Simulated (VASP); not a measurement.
# WSe2 monolayer: G0W0 gap of a sheet against vacuum, part 4 of 5

Wanted: the quasiparticle gap of a sheet of WSe2 monolayer, and how far the repeats disturb it.

VASP 6.6.1, plane waves and PAW; the level of theory is named at each step.

So far, quasiparticle gap on the mesh (eV): step 5 (G0W0, box 11 Å, bands in the sums 208) 2.30. Also gap on the k-mesh (eV): step 4 (empty bands, box 11 Å) 1.54.

## (8) G0W0, box 12.5 Å, bands in the sums 232, height 12.5

This step: G0W0 on PBE, no spin polarisation; plane waves and PAW (W_sv_GW, Se_GW) (VASP 6.6.1).

G0W0 in the taller cell, at the same response cutoff, frequencies and mesh.

The input, INCAR:

```
SYSTEM = WSe2
PREC = Accurate
ENCUT = 340
ISMEAR = 0
SIGMA = 0.01
LREAL = .FALSE.
GGA = PE
NBANDS = 232
LASPH = .TRUE.
ALGO = EVGW0
NELMGW = 1
ENCUTGW = 90
NOMEGA = 48
PRECFOCK = Fast
NBANDSGW = 24
LWAVE = .FALSE.
LCHARG = .FALSE.
```

The input, POSCAR:

```
WSe2
1.0
    3.3200000000      0.0000000000      0.0000000000
   -1.6600000000      2.8752043406      0.0000000000
    0.0000000000      0.0000000000     12.5000000000
W Se
1 2
Direct
    0.3333333333      0.6666666667      0.5000000000
    0.6666666667      0.3333333333      0.6340397802
    0.6666666667      0.3333333333      0.3659602198
```

The input, KPOINTS:

```
Automatic mesh
0
Gamma
9 9 1
0 0 0
```

Potentials, in the order of the species: W_sv_GW and Se_GW (PBE family, release 64).

The run is started by

```sh
> mpirun -np 8 vasp_std
```

The log of the run:

```text
[banner, memory and clock lines left out]
running    8 mpi-ranks, on    1 nodes
[...]
[... a notice as in an earlier step ...]

 [... a notice as in an earlier step ...]

 LDA part: xc-table for (Slater+PW92), standard interpolation
 found WAVECAR, reading the header
 POSCAR, INCAR and KPOINTS ok, starting setup
[...]
reading WAVECAR
 the WAVECAR file was read successfully
 initial charge from wavefunction
 available memory per node:     33.37 GB, setting MAXMEM to     34174

 The Fermi energy was updated, please check that it is located mid-gap
 values below the HOMO (VB) or above the LUMO (CB) will cause erroneous energies
 E-fermi :   1.4715

 calculate exact exchange contribution
 the WAVEDER file was read successfully
 [... a notice as in an earlier step ...]

energies w=
    0.000    0.000    1.069    0.000    2.135    0.000    3.192    0.000
    4.237    0.000    5.269    0.000    6.285    0.000    7.282    0.000
    8.262    0.000    9.225    0.000   10.170    0.000   11.100    0.000
[...]
total number of BLAS operations       3239.85 Gflops
NQ=   8    0.3333    0.1111    0.0000,
|.........|.........|.........|.........|.........|.........|.........|.........
 performed       8730000 updates of chi_q(r,r)
 total number of BLAS operations       3791.96 Gflops
NQ=   9    0.4444    0.1111    0.0000,
|.........|.........|.........|.........|.........|.........|.........|.........
 performed       9892000 updates of chi_q(r,r)
 total number of BLAS operations       4267.08 Gflops
NQ=  10    0.2222    0.2222    0.0000,
|.........|.........|.........|.........|.........|.........|.........|.........
 performed      11054000 updates of chi_q(r,r)
 total number of BLAS operations       4738.01 Gflops
NQ=  11    0.3333    0.2222    0.0000,
|.........|.........|.........|.........|.........|.........|.........|.........
 performed      12417000 updates of chi_q(r,r)
 total number of BLAS operations       5319.96 Gflops
NQ=  12    0.3333    0.3333    0.0000,
|.........|.........|.........|.........|.........|.........|.........|.........
 performed      13134000 updates of chi_q(r,r)
 total number of BLAS operations       5650.51 Gflops
 resolving degeneracies of screened two electron integrals

 calculate QP shifts <psi_nk| G(iteration)W_0 |psi_nk>: iteration 1
 entering main loop
```

The job ended after 1.9 min (8 MPI ranks of AMD EPYC 9R45, shared host; peak memory 2.3 GiB).

From OUTCAR (step 8):

```text
 QP shifts <psi_nk| G(iteration)W_0 |psi_nk>: iteration 1
 for sc-GW calculations column KS-energies equals QP-energies in previous step
 and V_xc(KS)=  KS-energies - (<T + V_ion + V_H > + <T+V_H+V_ion>^1  + <V_x>^1)
 k-point   1 :       0.0000    0.0000    0.0000
  band No.  KS-energies  QP-energies   sigma(KS)   V_xc(KS)     V^pw_x(r,r')   Z            occupation Imag(sigma)
    ...
     10      -1.4344      -2.2095     -12.1969     -11.2004     -14.1688       0.7779       2.0000       0.3949
     11      -0.5417      -0.8578     -15.0262     -14.6162     -16.1736       0.7712       2.0000       0.2632
     12      -0.5417      -0.8578     -15.0262     -14.6162     -16.1736       0.7712       2.0000       0.2632
     13       0.3884       0.0976     -14.0989     -13.7217     -14.7837       0.7708       2.0000       0.2169
     14       3.6023       4.2916     -13.1415     -14.0287      -9.7206       0.7769       0.0000      -0.3541
     15       3.6023       4.2916     -13.1415     -14.0287      -9.7206       0.7769       0.0000      -0.3541
     16       3.7750       4.4399     -13.1498     -14.0090      -9.6960       0.7739       0.0000      -0.4035
     17       3.7750       4.4399     -13.1498     -14.0090      -9.6960       0.7739       0.0000      -0.4035
    ...

[... 1 part as in an earlier step ...]

[... 2 further parts left out ...]
[key lines of the parts left out:]
E-fermi :   1.4715
```

The gap is now 2.347 eV, +51 meV against the lowest cell. Of the change against the lowest cell, +0 meV is already in the starting gap. The sheet keeps a typed, unrelaxed lattice constant, and the Coulomb interaction between its repeats isn't cut. Spin-orbit coupling is left out. VASP warns that the automatic setting of its frequency mesh failed and advises more k points, so the value is in doubt.

(Continued.)

[Lines on the potential files, build, host, timing and source positions are cut from VASP's logs without a mark.]

[Logs are printed without paths, hosts, clocks, repeated set-up lines and the standing remarks that a program may print on its own settings, such as how far it seeks lower states.]

[Hosts, paths, dates, database ids (printed as entryN), source tags and the programs' standing remarks are cut or masked in the printed files.]

[Pressures printed for these runs are not shown converged in the cutoff: they can be off by several GPa and have the wrong sign.]
